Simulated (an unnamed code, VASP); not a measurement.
# Cr: VASP beside the unnamed code

```
Cr
1.0
     3.93243    0.00000    0.00000
     0.00000    3.93243    0.00000
     0.00000    0.00000    3.93243
Cr
4
Direct
  0.03000 0.03000 0.03000
  0.47000 0.97000 0.53000
  0.53000 0.47000 0.97000
  0.97000 0.53000 0.47000
```

Alike in both runs: task relaxation of cell and atoms; functional PBE; k mesh 4 × 4 × 4; occupations gaussian, width 0.1 eV; no spin polarisation.

|  | VASP | unnamed code |
| --- | --- | --- |
| version | VASP 6.6.1 | unnamed code |
| potentials or method | VASP PAW PBE potentials, release 64 (Cr_pv), cutoff 600 eV | scalar-relativistic, plane waves, PAW |
| valence electrons in the cell | 48 | 56 |

```csv
,VASP,unnamed code,unnamed code less VASP
"gap on the k mesh at the Fermi level, each at its own relaxed structure (eV)",none,none,-
relaxed volume (Å³/atom),11.90,11.93,+0.026
relaxed cell length with the largest relative difference (Å),3.624,3.627,+0.0026
```

A gap of «none» marks a metal or a gap that the smearing closes. VASP's potentials hold 48 valence electrons a cell and the unnamed code's 56, so a difference there can come from the potentials and not from the codes.

The k mesh is coarse, so the values compare programs but aren't converged. Noted on VASP's run: the volume moved by over 15 %; too few bands were computed for a metal, which may touch its energy and stress.

A closer look at the VASP input:

There is a warning in the output of the VASP run above:

```
Your highest band is occupied at some k-points! Unless you are
performing a calculation for an insulator or semiconductor, without
unoccupied bands, you have included TOO FEW BANDS!! Please increase
the parameter NBANDS in file INCAR to ensure that the highest band
is unoccupied at all k-points. It is always recommended to include
a few unoccupied bands to accelerate the convergence of
molecular-dynamics runs (even for insulators or semiconductors),
since the presence of unoccupied bands improves wavefunction
prediction and helps to suppress 'band-crossings'.
```

With 28 bands the highest one wasn't always empty. A run without an empty band can't tell whether further states should be occupied, and if they should, its results are off.

So the calculation was run again with this line in the INCAR, and nothing else changed:

```
NBANDS = 40
```

The warning no longer appears.

|  | first run | second run |
| --- | --- | --- |
| relaxed volume per atom (Å³) | 11.90 | 11.90 |
| relaxed length of the first cell vector (Å) | 3.624 | 3.624 |

Here the values hardly move, which could only be known by checking.

Both runs used VASP 6.6.1, the later one in a build with local bug fixes.
